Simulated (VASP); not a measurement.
# Se (Pm-3n) in VASP: further runs

The runs below take Se through relaxation of cell and atoms, with PBE.

Everything below comes from runs of VASP 6.6.1. Logs are shortened: lines on timing, memory, paths and dates and some standing lists are left out, and cuts for length are marked.

## (1) The cell of the first run

It takes space group Pm-3n (No. 223, cubic). Conventional cell: a = 5.980 Å, b = 5.980 Å, c = 5.980 Å, α = 90.00°, β = 90.00°, γ = 90.00°. Se (site symmetry m-3) has 12 Se at 3.34 Å within 4.4 Å. Se (site symmetry -4m2) has 14 Se at 2.99 to 3.66 Å within 3.9 Å.

## (2) Relaxation of cell and atoms, PBE

File INCAR:

```
SYSTEM = Se
ALGO = Fast
EDIFF = 1E-7
EDIFFG = -0.04
ENCUT = 600
GGA = PE
IBRION = 2
ISIF = 3
ISMEAR = 0
LASPH = .True.
LCHARG = .False.
LREAL = .False.
LWAVE = .False.
NELM = 80
NSW = 90
PREC = Accurate
SIGMA = 0.1
```

File KPOINTS:

```
k-points
0
Gamma
  4 4 4
  0 0 0
```

File POSCAR:

```
Se
1.0
    5.9801658726      0.0000000000      0.0000000000
    0.0000000000      5.9801658726      0.0000000000
    0.0000000000      0.0000000000      5.9801658726
Se
8
Direct
    0.5000000000      0.5000000000      0.5000000000
    0.0000000000      0.0000000000      0.0000000000
    0.2500000000      0.0000000000      0.5000000000
    0.5000000000      0.2500000000      0.0000000000
    0.5000000000      0.7500000000      0.0000000000
    0.7500000000      0.0000000000      0.5000000000
    0.0000000000      0.5000000000      0.7500000000
    0.0000000000      0.5000000000      0.2500000000
```

Potentials or basis: VASP PAW PBE potentials, release 64 (Se).

Launch:

```
> cat potpaw_PBE.64/Se/POTCAR > POTCAR
> mpirun -np 1 vasp_std > vasp.out
```

OUTCAR:

```text
SYSTEM = Se
   EDIFF = 1E-7
   EDIFFG = -0.04
   ENCUT = 600
   GGA = PE
   IBRION = 2
   ISIF = 3
   ISMEAR = 0
   LASPH = .True.
   LREAL = .False.
   NELM = 80
   NSW = 90
   PREC = Accurate

 ion  position               nearest neighbor table
   1  0.500  0.500  0.500-
   2  0.000  0.000  0.000-
   3  0.250  0.000  0.500-
   4  0.500  0.250  0.000-
   5  0.500  0.750  0.000-
   6  0.750  0.000  0.500-
   7  0.000  0.500  0.750-
   8  0.000  0.500  0.250-

  LATTYP: Found a simple cubic cell.
 ALAT       =     5.9801658726

  Lattice vectors:

 A1 = (   5.9801658726,   0.0000000000,   0.0000000000)
 A2 = (   0.0000000000,   5.9801658726,   0.0000000000)
 A3 = (   0.0000000000,   0.0000000000,   5.9801658726)

Analysis of symmetry for initial positions (statically):
=====================================================================
 Subroutine PRICEL returns:
 Original cell was already a primitive cell.

 Routine SETGRP: Setting up the symmetry group for a
 simple cubic supercell.

 Subroutine GETGRP returns: Found 48 space group operations
 (whereof 24 operations were pure point group operations)
 out of a pool of 48 trial point group operations.

The static configuration has the point symmetry T_h .
 The point group associated with its full space group is O_h .

Analysis of symmetry for dynamics (positions and initial velocities):
=====================================================================
 Subroutine PRICEL returns:
 Original cell was already a primitive cell.

 Routine SETGRP: Setting up the symmetry group for a
 simple cubic supercell.

 Subroutine GETGRP returns: Found 48 space group operations
 (whereof 24 operations were pure point group operations)
 out of a pool of 48 trial point group operations.

The dynamic configuration has the point symmetry T_h .
 The point group associated with its full space group is O_h .

 Subroutine INISYM returns: Found 48 space group operations
 (whereof 24 operations are pure point group operations),
 and found     1 'primitive' translations

----------------------------------------------------------------------------------------

                                     Primitive cell

  volume of cell :     213.8650

  direct lattice vectors                    reciprocal lattice vectors
     5.980165873  0.000000000  0.000000000     0.167219442  0.000000000  0.000000000
     0.000000000  5.980165873  0.000000000     0.000000000  0.167219442  0.000000000
     0.000000000  0.000000000  5.980165873     0.000000000  0.000000000  0.167219442

  length of vectors
     5.980165873  5.980165873  5.980165873     0.167219442  0.167219442  0.167219442

[... 63 lines left out ...]
   dimension x,y,z NGXF=    96 NGYF=   96 NGZF=   96
   ions per type =               8
   NGX,Y,Z   is equivalent  to a cutoff of  13.34, 13.34, 13.34 a.u.
   NGXF,Y,Z  is equivalent  to a cutoff of  26.69, 26.69, 26.69 a.u.
 SYSTEM =  Se
   PREC   = accura    normal or accurate (medium, high low for compatibility)
   ISTART =      0    job   : 0-new  1-cont  2-samecut
   ICHARG =      2    charge: 1-file 2-atom 10-const
   ISPIN  =      1    spin polarized calculation?
   LNONCOLLINEAR =      F non collinear calculations
   LSORBIT =      F    spin-orbit coupling
   LASPH  =      T    aspherical Exc in radial PAW
   ENCUT  =  600.0 eV  44.10 Ry    6.64 a.u.  11.94 11.94 11.94*2*pi/ulx,y,z
   NELM   =     80;   NELMIN=  2; NELMDL= -5     # of ELM steps
   EDIFF  = 0.1E-06   stopping-criterion for ELM
   LREAL  =      F    real-space projection
   EDIFFG = -.4E-01   stopping-criterion for IOM
   NSW    =     90    number of steps for IOM
   IBRION =      2    ionic relax: 0-MD 1-quasi-New 2-CG
   NFREE  =      1    steps in history (QN), initial steepest desc. (CG)
   ISIF   =      3    stress and relaxation
   ISYM   =      2    0-nonsym 1-usesym 2-fastsym
   POTIM  = 0.5000    time-step for ionic-motion
   TEBEG  =    0.0;   TEEND  =   0.0 temperature during run
   PSTRESS=    0.0 pullay stress
   NELECT =      48.0000    total number of electrons
   NUPDOWN=      -1.0000    fix difference up-down
   EMIN   =  10.00;   EMAX   =-10.00  energy-range for DOS
   EFERMI =   0.00;   METHOD = LEGACY
   ISMEAR =     0;   SIGMA  =   0.10  broadening in eV -4-tet -1-fermi 0-gaus
   EFERMI_NEDOS =   21; number of points for ismear=-14 and -15
   IALGO  =     68    algorithm
   IMIX   =      4    mixing-type and parameters
     AMIX     =   0.40;   BMIX     =  1.00
     AMIX_MAG =   1.60;   BMIX_MAG =  1.00
  volume/ion in A,a.u.               =      26.73       180.40
  Fermi-wavevector in a.u.,A,eV,Ry     =   0.994891  1.880071 13.467147  0.989807
  Thomas-Fermi vector in A             =   2.126873
   LORBIT       =      0    0 simple, 1 ext, 2 COOP (PROOUT), +10 PAW based schemes
   GGA     = PE    functional components
   LHFCALC =     F    Hartree Fock is set to
   AEXX    =    0.0000 exact exchange contribution
   IVDW    =     0    specifies the selected vdW correction
   LEPSILON=     F    determine dielectric tensor
   LRPA    =     F    only Hartree local field effects (RPA)
 conjugate gradient relaxation of ions
 non-spin polarized calculation
 RMM-DIIS sequential band-by-band and
 Gauss-broadening in eV      SIGMA  =   0.10
  energy-cutoff  :      600.00
  volume of cell :      213.86
 maximum number of plane-waves:      7184
 NGX is ok and might be reduce to    48
   NGX = 23   NGY = 23   NGZ = 23

--------------------------------------- Ionic step        1  -------------------------------------------

 number of electron      47.9999991 magnetization

 Free energy of the ion-electron system (eV)
  ---------------------------------------------------
  ext. energy  EPLUGINS =         0.00000000
  ---------------------------------------------------
  free energy    TOTEN  =       -20.25896054 eV

  energy without entropy =      -20.17238495  energy(sigma->0) =      -20.21567275

 E-fermi :   2.4410     XC(G=0):  -9.3524

 val. band max:        2.4108564128   @ k =   0.2500   0.2500   0.2500
 cond. band min:       2.4744430448   @ k =   0.2500   0.2500   0.2500
 fundamental gap:      0.0635866320
 Fermi energy:         2.4409713367

 k-point     1 :       0.0000    0.0000    0.0000
  band No.  band energies     occupation
      1     -11.6294      2.00000
      2     -10.0627      2.00000
      3     -10.0627      2.00000
      4     -10.0191      2.00000
      5      -9.1516      2.00000
      6      -8.8926      2.00000
[... 392 lines left out ...]
--------------------------------------- Ionic step        3  -------------------------------------------

 number of electron      48.0000010 magnetization

 Free energy of the ion-electron system (eV)
  ---------------------------------------------------
  ext. energy  EPLUGINS =         0.00000000
  ---------------------------------------------------
  free energy    TOTEN  =       -21.93058469 eV

  energy without entropy =      -21.86355352  energy(sigma->0) =      -21.89706910

 E-fermi :   5.0438     XC(G=0): -10.4560

 val. band max:        5.0149627796   @ k =   0.2500   0.2500   0.2500
 cond. band min:       5.0903886270   @ k =   0.2500   0.2500   0.0000
 fundamental gap:      0.0754258474
 Fermi energy:         5.0438000657

 k-point     1 :       0.0000    0.0000    0.0000
  band No.  band energies     occupation
      1     -10.8016      2.00000
      2      -8.2721      2.00000
      3      -8.2721      2.00000
      4      -8.1749      2.00000
      5      -6.6168      2.00000
      6      -6.4988      2.00000
[... 344 lines left out ...]
  FREE ENERGIE OF THE ION-ELECTRON SYSTEM (eV)
  ---------------------------------------------------
  free  energy   TOTEN  =       -21.9305846920 eV

  energy  without entropy=      -21.8635535171  energy(sigma->0) =      -21.89706910

 reached required accuracy - stopping structural energy minimisation
```

Run time: 8.9 min. Hardware: 1 thread of Oxide Virtual Turin-like, shared host; peak memory 0.33 GiB.

Results:

- Free energy: -21.9306 eV
- Relaxed volume: 20.93 Å³/atom
- Relaxed cell: a = 5.512 Å, b = 5.512 Å, c = 5.512 Å, α = 90.00°, β = 90.00°, γ = 90.00°
- Space group after relaxing (to 0.1 Å): Pm-3n (No. 223)
- Energy gained by relaxing: 209.0 meV/atom
- Ionic steps: 3
- Pressure after relaxing: -0.1 GPa

Step by step:
```csv
step,energy change (eV),largest force (eV/Å),pressure (GPa),volume (Å³)
1,0.0000,0.0000,-9.04,213.86
2,-1.6594,0.0000,-1.20,170.51
3,-1.6716,0.0000,-0.06,167.47
```

Final structure:
```
Se
1.0
     5.51203    0.00000    0.00000
     0.00000    5.51203    0.00000
     0.00000    0.00000    5.51203
Se
8
Direct
  0.50000 0.50000 0.50000
  0.00000 0.00000 0.00000
  0.25000 0.00000 0.50000
  0.50000 0.25000 0.00000
  0.50000 0.75000 0.00000
  0.75000 0.00000 0.50000
  0.00000 0.50000 0.75000
  0.00000 0.50000 0.25000
```

Caveat: the volume moved by over 15 % at a fixed basis, so the end points are rough; the highest band isn't always empty, so the run may have too few bands.

## (3) Relaxation of cell and atoms, PBE

This run uses another cell than the first one, of 20.89 Å³/atom.

File INCAR:

```
SYSTEM = Se
PREC = Accurate
ENCUT = 600
EDIFF = 1E-7
ISMEAR = 0
SIGMA = 0.1
LREAL = .False.
LASPH = .True.
NELM = 100
ALGO = Fast
ISIF = 3
LWAVE = .False.
LCHARG = .False.
GGA = PE
IBRION = 2
NSW = 100
EDIFFG = -0.01
```

File KPOINTS:

```
regular mesh
0
Gamma
  8 8 8
  0 0 0
```

POSCAR: that of step 2 with these lines changed.

```diff
@@ -2,5 +2,5 @@
 1.0
-    5.9801658726      0.0000000000      0.0000000000
-    0.0000000000      5.9801658726      0.0000000000
-    0.0000000000      0.0000000000      5.9801658726
+    5.5082737108      0.0000000000      0.0000000000
+    0.0000000000      5.5082737108      0.0000000000
+    0.0000000000      0.0000000000      5.5082737108
 Se
```

Potentials or basis: VASP PAW PBE potentials, release 64 (Se).

Launch:

```
> cat potpaw_PBE.64/Se/POTCAR > POTCAR
> mpirun -np 1 vasp_std > vasp.out
```

Wall time 18 min (1 thread of Oxide Virtual Turin-like, shared host); peak memory 0.38 GiB.

Results (log left out):

```yaml
Free_energy: -21.9139 eV
Relaxed_volume: 20.79 Å³/atom
Relaxed_cell: a = 5.500 Å, b = 5.500 Å, c = 5.500 Å, α = 90.00°, β = 90.00°, γ = 90.00°
Space_group_after_relaxing_to_0.1_Å: Pm-3n (No. 223)
Energy_gained_by_relaxing: 0.1 meV/atom
Ionic_steps: 3
Pressure_after_relaxing: 0.0 GPa
```

The path:
```
step  energy change (eV)  largest force (eV/Å)  pressure (GPa)  volume (Å³)
   1              0.0000                0.0000           -0.31       167.13
   2             -0.0007                0.0000            0.08       166.15
   3             -0.0008                0.0000            0.00       166.33
```

Final structure:
```cif
data_structure
_symmetry_space_group_name_H-M 'P 1'
_symmetry_Int_Tables_number 1
_cell_length_a 5.4995
_cell_length_b 5.4995
_cell_length_c 5.4995
_cell_angle_alpha 90.000
_cell_angle_beta 90.000
_cell_angle_gamma 90.000
_cell_volume 166.33
loop_
_atom_site_label
_atom_site_type_symbol
_atom_site_fract_x
_atom_site_fract_y
_atom_site_fract_z
_atom_site_occupancy
Se1 Se 0.50000 0.50000 0.50000 1
Se2 Se 0.00000 0.00000 0.00000 1
Se3 Se 0.25000 0.00000 0.50000 1
Se4 Se 0.50000 0.25000 0.00000 1
Se5 Se 0.50000 0.75000 0.00000 1
Se6 Se 0.75000 0.00000 0.50000 1
Se7 Se 0.00000 0.50000 0.75000 1
Se8 Se 0.00000 0.50000 0.25000 1
```

Levels at points of the mesh, in eV from the Fermi level:
```csv
k point,band 20,band 21,band 22,band 23,band 24,band 25,band 26,band 27,band 28,band 29
"(0.00, 0.00, 0.00)",-2.18,-0.18,-0.18,-0.18,0.17,0.17,0.17,1.56,1.56,1.56
"(0.50, 0.00, 0.00)",-1.35,-1.15,-1.15,-0.46,-0.46,0.21,0.21,1.48,1.48,1.84
"(0.50, 0.50, 0.00)",-1.31,-1.20,-0.57,-0.22,-0.22,0.35,0.35,0.48,0.51,0.68
"(0.50, 0.50, 0.50)",-0.92,-0.92,-0.92,-0.76,-0.76,-0.76,-0.76,-0.28,-0.28,-0.28
```

Caveat: the highest band isn't always empty, so the run may have too few bands.

Checking the settings:

There is a warning in the output of one of the VASP runs behind these results (Se, PBE, 4×4×4 mesh):

```
Your highest band is occupied at some k-points! Unless you are
performing a calculation for an insulator or semiconductor, without
unoccupied bands, you have included TOO FEW BANDS!! Please increase
the parameter NBANDS in file INCAR to ensure that the highest band
is unoccupied at all k-points. It is always recommended to include
a few unoccupied bands to accelerate the convergence of
molecular-dynamics runs (even for insulators or semiconductors),
since the presence of unoccupied bands improves wavefunction
prediction and helps to suppress 'band-crossings'.
```

With 29 bands the highest one wasn't always empty. A run without an empty band can't tell whether further states should be occupied, and if they should, its results are off.

The run was repeated with this line in the INCAR, all else as before:

```
NBANDS = 41
```

The warning no longer appears.

|  | first run | second run |
| --- | --- | --- |
| energy per atom, σ → 0 (eV) | -2.7371 | -2.7410 |
| relaxed volume per atom (Å³) | 20.93 | 20.91 |
| relaxed length of the first cell vector (Å) | 5.512 | 5.510 |

With the change the energy per atom falls by 0.0039 eV. As far as this setting goes, the second run's values are the better ones. But the second run ends far from its input cell, whose plane waves it kept, so it should be relaxed again from there. The other settings and the input cell are as before, and weren't tested.

Both runs used VASP 6.6.1, the later one in a build with local bug fixes that don't change this comparison. The second took 240 s on one core of an Intel Xeon 6975P-C, on a shared host.
